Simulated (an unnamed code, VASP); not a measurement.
# Mo2C in two plane-wave programs, part 2 of 2

Aim: how closely do two programs agree when they are given the same cell, functional and k mesh? The cell is taken from a series of runs on this material, whose earlier steps may have relaxed, scaled, displaced or heated it; both programs get it as it stands.

VASP 6.6.1 and the unnamed code.

So far: The starting structure; VASP: zone-centre phonons, PBEsol.

## Step 3: unnamed code: zone-centre phonons, PBEsol

Level of this step: the unnamed code beside VASP: Kohn-Sham DFT, plane waves, PBEsol (unnamed code).

The unnamed code runs on its PAW soft_1 files.

The same cell, functional, mesh and smearing now go to the unnamed code, which takes its cutoff from its data sets.

The input, input.yaml:

```yaml
crystal:
  lattice:
    - [2.8711019592, 0.0, 0.0]
    - [-1.4355509796, 2.4864472335, 0.0]
    - [0.0, 0.0, 28.6]
  atoms:
    - { symbol: C, position: [0.0, 0.0, 0.3496503497] }
    - { symbol: Mo, position: [0.3333333333, 0.6666666667, 0.3938090038] }
    - { symbol: Mo, position: [0.6666666667, 0.3333333333, 0.3054916956] }
  periodic: [true, true, false]
kpoints:
  mp_grid: { grid: [18, 18, 1] }
hamiltonian:
  xc: pbesol
  pseudopotentials: { kind: paw, paw: { folder: soft_1 }, xc_functional: pbe }
scf:
  occupations: { method: methfessel_paxton, width: 0.2 }
output:
  eigenvalues: true
phonons:
  method: dfpt
```

Command:

```console
$ dft run input.yaml --threads 4 --pin off --max-ram 16384MiB --backend cpu --events-out ev --progress --plain --runs-dir out
```

Numbers of over 12 decimals in the logs are rounded to 6 here.

The log of the run:

```text
Warning: crystal.symmetry: narrowed to the stabiliser of the run's FFT grids — unitary ops 12 → 6. A phonons.method: dfpt run fills in the rows of the dynamical matrix that it does not solve by its symmetry operations, which is exact only for operations that map its FFT grids onto themselves: filled in by any other, the frequencies could depend on the order in which like atoms are typed, or, by more than the grids' own error, on where the crystal sits among the grids' points. Excluded: 6 operations. The run can therefore solve more perturbations, solve them on more k-points, or both, and cost more. [rest of the remark cut]
Engine: dft, aarch64-unknown-linux-gnu
Pseudopotentials: kind: paw
Pseudopotential: C, paw, valence charge 4, recommended cutoff 420 eV (normal), soft_1/C.paw
Pseudopotential: Mo, paw, valence charge 14, recommended cutoff 420 eV (normal), soft_1/Mo.paw
Functional definition: PBEsol
  exchange = pbesol_x
  correlation = pbesol_c
Crystal: 3 atoms, lattice volume = 204.171 Å³
Basis set: ecut = 420 eV, 3983 PW (Γ), exchange–correlation on 40×40×384 points (8 copies of the dense FFT grid, shifted against one another)
Bands: 20, of which v1, the nominal top of the filled ones, is band 16 counted from 1 (15 counted from 0)
Symmetry: 12 space group operations
k-points: 91 of 324 (irreducible under 2 space group operations, time reversal used)
Non-local potential: C, projectors of the file, l = 0: 2, l = 1: 2, l = 2: 1
Non-local potential: Mo, projectors of the file, l = 0: 3, l = 1: 2, l = 2: 2, l = 3: 1
PAW form: soft (Blöchl's): semilocal exchange-correlation on the pseudo side does not see the compensation charge
PAW frozen core: C, regenerated for the run's functional, and the local potential with it (the file was generated under x = pbe(κ = 0.804, μ = 0.219515), c = pbe(β = 0.066725))
PAW frozen core: Mo, regenerated for the run's functional, and the local potential with it (the file was generated under x = pbe(κ = 0.804, μ = 0.219515), c = pbe(β = 0.066725))
PAW one-centre angular grid: C, 110 points (default); XC on 64 Gauss nodes
PAW one-centre angular grid: Mo, 590 points (default); XC on 64 Gauss nodes
Initial density: superposition of atomic densities (neutral atoms: chi_scale 0, normalization atom)
Initial wavefunctions: pseudopotential atomic-orbital guess
Functional: x = pbesol(κ = 0.804, μ = 0.123457), c = pbesol(β = 0.046)
SCF iter   1: F=—  HF=-10044.018796 eV  |F-HF|=—  |Δ(HF+E_count)|=         —  Δρ=7.47e-2  dr2=2.23e1  ethr=3.10e-3  ⟨swp⟩=12.1  Hψ=33326  notcnv=0
automatic band count: the SCF goes on with 24 bands, as 20 were too few: they end inside the smearing window of the response
preconditioner: auto → LDOS  [metal: Δε(μ)=0.109 eV  Ē_g=9.225 eV  σ=0.200 eV  W_gap=0.44  n_scr=18 (ndim 8)  ℏωp=10.4 eV  f_vac=0.741  D(μ)=1.86/eV (n_scr^D=10)  β→1.0]
SCF iter   2: F=—  HF=-10048.160898 eV  |F-HF|=—  |Δ(HF+E_count)|=    4.14e0  S|Δr|=    0.00e0  Δρ=1.01e-1  dr2=4.49e1  ethr=3.10e-3  ⟨swp⟩=6.5  Hψ=8067  notcnv=0  defer=257
SCF iter   3: F=—  HF=-10039.704788 eV  |F-HF|=—  |Δ(HF+E_count)|=    8.46e0  S|Δr|=    0.00e0  Δρ=3.04e-2  dr2=3.02e0  ethr=3.10e-3  ⟨swp⟩=5.4  Hψ=7854  notcnv=0  defer=190
SCF iter   4: F=—  HF=-10039.122338 eV  |F-HF|=—  |Δ(HF+E_count)|=   5.82e-1  S|Δr|=    0.00e0  Δρ=4.65e-3  dr2=4.42e-2  ethr=3.10e-3  ⟨swp⟩=3.3  Hψ=5256  notcnv=0  defer=216
SCF iter   5: F=—  HF=-10039.116117 eV  |F-HF|=—  |Δ(HF+E_count)|=   6.22e-3  S|Δr|=    0.00e0  Δρ=1.43e-3  dr2=2.02e-3  ethr=1.38e-4  ⟨swp⟩=3.6  Hψ=5446  notcnv=0  defer=215
SCF iter   6: F=—  HF=-10039.115539 eV  |F-HF|=—  |Δ(HF+E_count)|=   5.78e-4  S|Δr|=    0.00e0  Δρ=4.47e-4  dr2=2.41e-4  ethr=6.33e-6  ⟨swp⟩=3.9  Hψ=4234  notcnv=0  defer=215
SCF iter   7: F=—  HF=-10039.115639 eV  |F-HF|=—  |Δ(HF+E_count)|=   9.93e-5  S|Δr|=    0.00e0  Δρ=1.38e-4  dr2=3.86e-5  ethr=7.54e-7  ⟨swp⟩=3.7  Hψ=4564  notcnv=0  defer=215
SCF iter   8: F=—  HF=-10039.115632 eV  |F-HF|=—  |Δ(HF+E_count)|=   7.06e-6  S|Δr|=    0.00e0  Δρ=4.91e-5  dr2=2.65e-6  ethr=1.20e-7  ⟨swp⟩=3.6  Hψ=4067  notcnv=0  defer=215
SCF iter   9: F=—  HF=-10039.115776 eV  |F-HF|=—  |Δ(HF+E_count)|=   1.44e-4  S|Δr|=    0.00e0  Δρ=8.25e-6  dr2=1.34e-7  ethr=8.27e-9  ⟨swp⟩=3.6  Hψ=4470  notcnv=0  defer=215
SCF iter  10: F=—  HF=-10039.115776 eV  |F-HF|=—  |Δ(HF+E_count)|=   1.22e-7  S|Δr|=    0.00e0  Δρ=3.34e-6  dr2=1.50e-8  ethr=4.18e-10  ⟨swp⟩=3.7  Hψ=4316  notcnv=0  defer=215
SCF iter  11: F=—  HF=-10039.115776 eV  |F-HF|=—  |Δ(HF+E_count)|=   4.96e-9  S|Δr|=    0.00e0  Δρ=3.24e-7  dr2=2.20e-10  ethr=4.69e-11  ⟨swp⟩=3.5  Hψ=3893  notcnv=0  defer=215
SCF iter  12: F=—  HF=-10039.115776 eV  |F-HF|=—  |Δ(HF+E_count)|=   1.43e-9  S|Δr|=    0.00e0  Δρ=1.11e-7  dr2=2.59e-11  ethr=1.00e-12  ⟨swp⟩=3.9  Hψ=4755  notcnv=0  defer=215
SCF iter  13: F=-10039.115776 eV  HF=-10039.115776 eV  |F-HF|=5.82e-11  |Δ(HF+E_count)|=  2.53e-10  S|Δr|=    0.00e0  Δρ=1.99e-8  dr2=6.28e-13  ethr=1.00e-12  ⟨swp⟩=25.4  Hψ=21942  notcnv=0
SCF 1 converged in 13 iterations: F = -10039.115776 eV  dr2 = 6.28e-13
  greatest PAW one-centre occupation: 0.999 electrons in one spin orbital (limit 2), on the Mo atom at site 2 (counted from 0), in its partial waves of l = 0
DFPT response loops at Γ: preconditioner auto → none (partly filled bands, converged f_vac=0.747); β = 0.50; Broyden in place of MSR1
SCF converged after 13 iterations
Stability not checked: this state was not tested for a lower state beside it, because cold or Methfessel-Paxton smearing, or corrected tetrahedra, fill the levels in a way that the test cannot read (fill_not_monotonic; see scf.lower_state_search)
Free energy (F): -10039.115776 eV
Harris-Foulkes:  -10039.115776 eV  (|F-HF|=5.82e-11)
Internal energy: -10039.115680 eV  (E = F + TS)
E sigma→0 (E₀):  -10039.115752 eV
Entropy (-TS):   -0.000096 eV (-0.032 meV/atom)
Fermi energy:    -5.099498 eV
--- Per-component energies (eV) ---
  E_band       = -897.484466
  E_kinetic    = 931.780958
  E_local      = -75560.933069  (includes V_loc(G=0)·N_el)
  E_nonlocal   = 325.138136
  E_hartree    = 37115.366526
  E_xc         = -396.015859
  E_vxc        = -494.741334  (∫ρ·V_xc dr)
  E_paw        = -6404.733121  (= ΣΔE_a)
  E_vpaw       = -329.462395  (= ΣTr[D̂ρ^β])
  E_aug_tail   = 0.000121  (compensation charges beyond the density's cutoff)
  E_ewald      = 33949.840929
  E_core_change = 0.439700  (= ΣΔE_core)
  E_smearing   = -0.000096  (= −TS)
  E_closure    = -0.000000  (closes the sum)
  Σ components = -10039.115776   (vs F -10039.115776, Δ=0.00e0)
--- Band table (eV; the first three rows and the last of 91) ---
  k-point 0: bands = [... 12 lower, -8.0139, -6.1367, -6.1367, -5.7689, -5.6680, -4.4151, -4.4151, -3.8293, ... 4 higher]
  k-point 1: bands = [... 12 lower, -7.9618, -6.3098, -6.0466, -5.8374, -5.6280, -4.5520, -4.5196, -3.7279, ... 4 higher]
  k-point 2: bands = [... 12 lower, -7.8314, -6.6714, -6.1156, -5.7828, -5.5703, -4.6597, -4.6033, -3.5463, ... 4 higher]
  k-point 90: bands = [... 12 lower, -7.4588, -6.7093, -6.3117, -5.5845, -4.3216, -3.2503, -2.2234, -1.7106, ... 4 higher]
  ° read free of the cell's end (the report's vacuum.weakly_bound_levels)
--- Phonons (Γ-DFPT): 6 representative perturbations + reference, on 91 of 324 k-points (Σ response iterations 33) ---
  ASR residual: 2.643e-5 → 0.000e0 eV/Å²; symmetrization residual: 1.055e-5 eV/Å²
  The last average, over the group as it would stand without the narrowing to the FFT grids, took up to 1.797e-7 eV/Å² of the zone centre's force constants
  ASR residual per site (eV/Å²): 2.64e-5 1.03e-5 9.79e-6
  Γ frequencies (cm⁻¹): 0.00 0.00 0.00 145.56 145.56 215.74 597.62 597.62 704.61
  non-analytic LO–TO correction: not included (Born effective charges unavailable; polar crystals: no LO–TO splitting at Γ)
```

Elapsed: 73 s, on 4 threads of Arm Neoverse V2, shared host; peak memory 1.4 GiB.

In the SCF lines HF is the Harris–Foulkes energy and dr2 the Hartree energy of the density residual, in eV; the loop may stop once dr2 is under the threshold and the program's other checks hold. Hψ counts applications of the Hamiltonian.

## Step 4: Side by side

Known differences besides the potentials themselves: the unnamed code cuts the interaction across the vacuum, VASP repeats the sheet with a dipole correction (LDIPOL); the cutoff is 420 eV in the unnamed code and 600 eV in VASP; the unnamed code makes its cores anew for this functional, VASP keeps those of its PBE data sets. Total energies have different zeros and are not compared.

Compared:

```tsv
quantity	unnamed code	VASP	difference
frequency 1 of the sorted lists (cm⁻¹)	0.0	-585.3	+585.3
```

That frequency is where the two lists differ most. Here are all the zone-centre modes by rising frequency (cm⁻¹; imaginary ones negative). Three are rigid translations and should lie at zero:

```tsv
program	modes
unnamed code	0.0, 0.0, 0.0, 145.6, 145.6, 215.7, 597.6, 597.6, 704.6
VASP	-585.3, -0.1, -0.1, 145.7, 145.7, 215.9, 598.2, 598.2, 766.5
```

Not compared: the zone-centre modes one by one (VASP has an acoustic mode far from zero). Where the cell holds vacuum, a pressure given here is an average over it and none of the material.

## Step 5: What came out

```yaml
difference_in_frequency_1_of_the_sorted_lists_zone_centre_phonons_pbesol: 585 cm⁻¹
```

**Reading.** The difference in frequency 1 of the sorted lists is 585 cm⁻¹ (zone-centre phonons, PBEsol). What causes the difference of the zone-centre phonons, PBEsol pair stays open here. Such differences can come from data sets, numerical settings and the points named under the comparisons, not from the functional's error against experiment.

## Correction: the dipole correction in a response run

The run discussed here is shown in an earlier part, not in this one.

The input of VASP's phonon run of Mo2C at PBEsol combines linear response (IBRION = 8) with the dipole correction (LDIPOL). VASP doesn't warn of that, but in this version the combination can spoil the modes that move atoms along the normal. The modes show it: a free slab can be moved in any direction at no cost, so three of them must be zero, yet only two lie within 10 cm⁻¹ of zero.

The rerun leaves the dipole correction out. Changes to INCAR:

```diff
-LDIPOL = .TRUE.
-IDIPOL = 3
-DIPOL = 0.5 0.5 0.35
-LVHAR = .TRUE.
-KPAR = 2
+KPAR = 4
```

KPAR shares the k points among the ranks. Before and after:

| run | LDIPOL |
| --- | --- |
| first run | on |
| rerun | off |
| finite displacements | on |

The modes in cm⁻¹, with imaginary ones negative and each column sorted, so that a row need not be the same vibration throughout:

| no. | first run | rerun | finite displacements | unnamed code, unchanged |
| --- | --- | --- | --- | --- |
| 1 | -585.3 | -0.1 | 0.0 | 0.0 |
| 2 | -0.1 | -0.1 | 0.0 | 0.0 |
| 3 | -0.1 | -0.1 | 0.0 | 0.0 |
| 4 | 145.7 | 145.3 | 145.4 | 145.6 |
| 5 | 145.7 | 145.3 | 145.4 | 145.6 |
| 6 | 215.9 | 216.1 | 216.0 | 215.7 |
| 7 | 598.2 | 598.2 | 598.1 | 597.6 |
| 8 | 598.2 | 598.2 | 598.1 | 597.6 |
| 9 | 766.5 | 704.7 | 704.7 | 704.6 |

Finite displacements (IBRION = 6) are an independent check, and do work with the dipole correction. Row by row, the rerun and that check differ by at most 0.2 cm⁻¹. The first run was on 2 MPI ranks of Intel Xeon Platinum 8488C (Sapphire Rapids), shared host. The new runs used another build of VASP 6.6.1, on 4 MPI ranks of AMD EPYC (Zen 3) in a virtual machine, shared host.

Row by row, the first run and the rerun differ most at no. 1 (-585.3 against -0.1 cm⁻¹) and no. 9 (766.5 against 704.7 cm⁻¹). Row by row, the rerun and the unnamed code differ by at most 0.6 cm⁻¹. The new values replace the first ones. The other numbers above are still those of the first settings.

[Lines on the potential files, build, host, timing and source positions are cut from VASP's logs without a mark.]

[Logs are printed without paths, hosts, clocks, repeated set-up lines and the standing remarks that a program may print on its own settings, such as how far it seeks lower states.]

[Hosts, paths, dates, database ids (printed as entryN), source tags and the programs' standing remarks are cut or masked in the printed files.]

[VASP runs that did not converge can be left out without a line of their own.]
